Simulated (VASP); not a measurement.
Write the native input for VASP 6.6.1 that does the following.

| Item | Value |
| --- | --- |
| Task | single point |
| Functional | PBE |
| Potentials or basis | VASP PAW PBE potentials, release 64 (Ru_pv, Ni, Co, B) |
| Cutoff | 520 eV |
| k mesh | 1 × 1 × 1, shifted |
| Occupations | fermi-dirac, width 0.2887 eV |
| Spin | no spin polarisation |
| Dipole correction | no |
| Further INCAR settings | LREAL = Auto; ALGO = Normal; EDIFF = 1e-06; NBANDS = 163; ISYM = 0 |

The structure of Co3Ni5BRu15 lies in POSCAR:

```
Co3Ni5BRu15
1.0
    6.6433420000      0.4249620000      0.2441070000
    0.4249620000      7.1034400000     -0.0231330000
    0.2441070000     -0.0231330000      6.5337520000
Ru Ni Co B
15 5 3 1
Direct
    0.3943083591      0.3557722705      0.0628127069
    0.6426530717      0.3454119566      0.3645979066
    0.8919110534      0.6746916209      0.2376152186
    0.7246373901      0.2293659132      0.8231685044
    0.6611804504     -0.0063721525      0.1695570656
    0.2595063656      0.1155825323      0.3461690083
    0.8276144167      0.8763928023      0.7826639460
    0.1041173965      0.1602597172      0.8140415343
    0.8939025089      0.1128096344      0.4708021923
    0.9959875977      0.3084445078      0.1455901146
    0.9478408607      0.5610559062      0.8568847298
    0.5662245083      0.6425962186      0.9994632199
    0.6541088434      0.5482883282      0.6210454585
    0.5097478929      0.0358532240      0.6131374995
    0.2988843665      0.3778193764      0.6645817487
    0.2623108176      0.8093658151      0.7560037713
    0.0196650595      0.4266165065      0.5035516409
    1.0431239705      0.9382534296      0.1356932056
    0.1953916230      0.6794259186      0.0967994648
    0.0791777030      0.8042489640      0.4746369100
    0.3543221071      0.9946793203      0.0094800675
    0.2258737724      0.5181818050      0.3364946712
    0.4676650736      0.7408700200      0.3282592036
    0.7106799964      0.8647631157      0.4509099218
```

The input as run:

INCAR

```
  PREC = Accurate
  ENCUT = 520
  EDIFF = 1E-6
  ISMEAR = -1
  SIGMA = 0.2887
  LREAL = Auto
  LASPH = True
  NELM = 100
  ALGO = Normal
  ISIF = 2
  LWAVE = False
  LCHARG = False
  GGA = PE
  ISYM = 0
  NBANDS = 163
```

KPOINTS

```
Automatic mesh
0
Gamma
  1 1 1
  0.25 0.25 0.25
```

Potentials or basis: VASP PAW PBE potentials, release 64 (Ru_pv, Ni, Co, B).

Launch:

```bash
$ cat potpaw_PBE.64/Ru_pv/POTCAR potpaw_PBE.64/Ni/POTCAR potpaw_PBE.64/Co/POTCAR potpaw_PBE.64/B/POTCAR > POTCAR
$ mpirun -np 1 vasp_std > vasp.out
```

Results of the run:

```json
{
  "Pressure": "19.6 GPa",
  "Largest force": "8.323 eV/Å"
}
```

Caveat: the k points lie up to 0.96 Å⁻¹ apart; the atoms stand as in a frame of molecular dynamics.

It took 3.9 min on 1 thread of Intel(R) Xeon(R) Platinum 8488C (Sapphire Rapids), on a shared host, peak memory 0.38 GiB.

Refining the calculation:

There is a warning in the output of the VASP run above:

```
Your highest band is occupied at some k-points! Unless you are
performing a calculation for an insulator or semiconductor, without
unoccupied bands, you have included TOO FEW BANDS!! Please increase
the parameter NBANDS in file INCAR to ensure that the highest band
is unoccupied at all k-points. It is always recommended to include
a few unoccupied bands to accelerate the convergence of
molecular-dynamics runs (even for insulators or semiconductors),
since the presence of unoccupied bands improves wavefunction
prediction and helps to suppress 'band-crossings'.
```

With 163 bands the highest one wasn't always empty. A run without an empty band can't tell whether further states should be occupied, and if they should, its results are off.

So the calculation was run again with this line in the INCAR, all else as before:

```
NBANDS = 229
```

The warning no longer appears.

|  | first run | second run |
| --- | --- | --- |
| pressure (GPa) | 19.58 | 19.67 |
| largest force on an atom (eV/Å) | 8.323 | 8.325 |

Here the values hardly move, which could only be known by checking.

Both runs used VASP 6.6.1, the later one in a build with local bug fixes. The second took 290 s on one core of an Intel Xeon 6975P-C, on a shared host.
